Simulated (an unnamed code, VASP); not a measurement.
**Os: VASP beside the unnamed code**

INCAR

```
  PREC = Accurate
  ENCUT = 600
  EDIFF = 1E-6
  ISMEAR = 0
  SIGMA = 0.1
  LREAL = F
  LASPH = T
  NELM = 60
  ALGO = Normal
  ISIF = 3
  LWAVE = F
  LCHARG = F
  GGA = PE
  IBRION = 2
  NSW = 90
  EDIFFG = -0.04
```

KPOINTS

```
Automatic mesh
0
Gamma
  6 6 4
```

The input POSCAR:

```
Os
1.0
    3.5303613409      0.0000000000      0.0000000000
   -1.7651806705      3.0573826058      0.0000000000
    0.0000000000      0.0000000000      4.0053131196
Os
3
Direct
    0.2254000000      0.0000000000      0.3333333333
    0.0000000000      0.2254000000      0.6666666667
    0.7746000000      0.7746000000      0.0000000000
```

Input for the unnamed code:

```yaml
crystal:
  lattice:
    - [3.5303613409, 0.0, 0.0]
    - [-1.7651806705, 3.0573826058, 0.0]
    - [0.0, 0.0, 4.0053131196]
  atoms:
    - { symbol: Os, position: [0.2254, 0.0, 0.3333333333] }
    - { symbol: Os, position: [0.0, 0.2254, 0.6666666667] }
    - { symbol: Os, position: [0.7746, 0.7746, 0.0] }
basis:
  ecutwfc: 420
kpoints:
  mp_grid: { grid: [6, 6, 4] }
hamiltonian:
  xc: pbe
scf:
  occupations: { method: gaussian, width: 0.1 }
  lower_state_search: "off"
output:
  forces: true
  stress: true
  eigenvalues: true
relax:
  adjacent_minimum: "off"
  f_tol: 0.04
  max_steps: 70
  cell: { stress_tol: 0.4 }
```

Alike in both runs: task relaxation of cell and atoms; functional PBE; k mesh 6 × 6 × 4; occupations gaussian, width 0.1 eV; no spin polarisation.

|  | VASP | unnamed code |
| --- | --- | --- |
| version | VASP 6.6.1 | unnamed code |
| potentials or method | VASP PAW PBE potentials, release 64 (Os), cutoff 600 eV | scalar-relativistic, plane waves, PAW |
| valence electrons in the cell | 24 | 48 |

```tsv
	VASP	unnamed code	unnamed code less VASP
gap on the k mesh at the Fermi level, each at its own relaxed structure (eV)	none	none	-
relaxed volume (Å³/atom)	14.33	14.35	+0.021
relaxed length of the cell vector where the two differ most in proportion (Å)	6.623	6.636	+0.0132
```

A gap of «none» marks a metal or a gap that the smearing closes. VASP's potentials hold 24 valence electrons a cell and the unnamed code's 48, so a difference there can come from the potentials and not from the codes.

The k mesh is coarse, so the values compare programs but aren't converged. Neither program's run includes spin-orbit coupling. Noted on VASP's run: too few bands were computed for a metal, which may touch its energy and stress.

A closer look at the VASP input:

There is a warning in the output of the VASP run above:

```
Your highest band is occupied at some k-points! Unless you are
performing a calculation for an insulator or semiconductor, without
unoccupied bands, you have included TOO FEW BANDS!! Please increase
the parameter NBANDS in file INCAR to ensure that the highest band
is unoccupied at all k-points. It is always recommended to include
a few unoccupied bands to accelerate the convergence of
molecular-dynamics runs (even for insulators or semiconductors),
since the presence of unoccupied bands improves wavefunction
prediction and helps to suppress 'band-crossings'.
```

With 16 bands the highest one wasn't always empty. A run without an empty band can't tell whether further states should be occupied, and if they should, its results are off.

So the calculation was run again with this line in the INCAR, all else as before:

```
NBANDS = 23
```

The warning no longer appears.

|  | first run | second run |
| --- | --- | --- |
| relaxed volume per atom (Å³) | 14.33 | 14.33 |
| relaxed length of the third cell vector (Å) | 6.623 | 6.623 |

Here the values hardly move, which could only be known by checking.

Both runs used VASP 6.6.1, the later one in a build with local bug fixes.
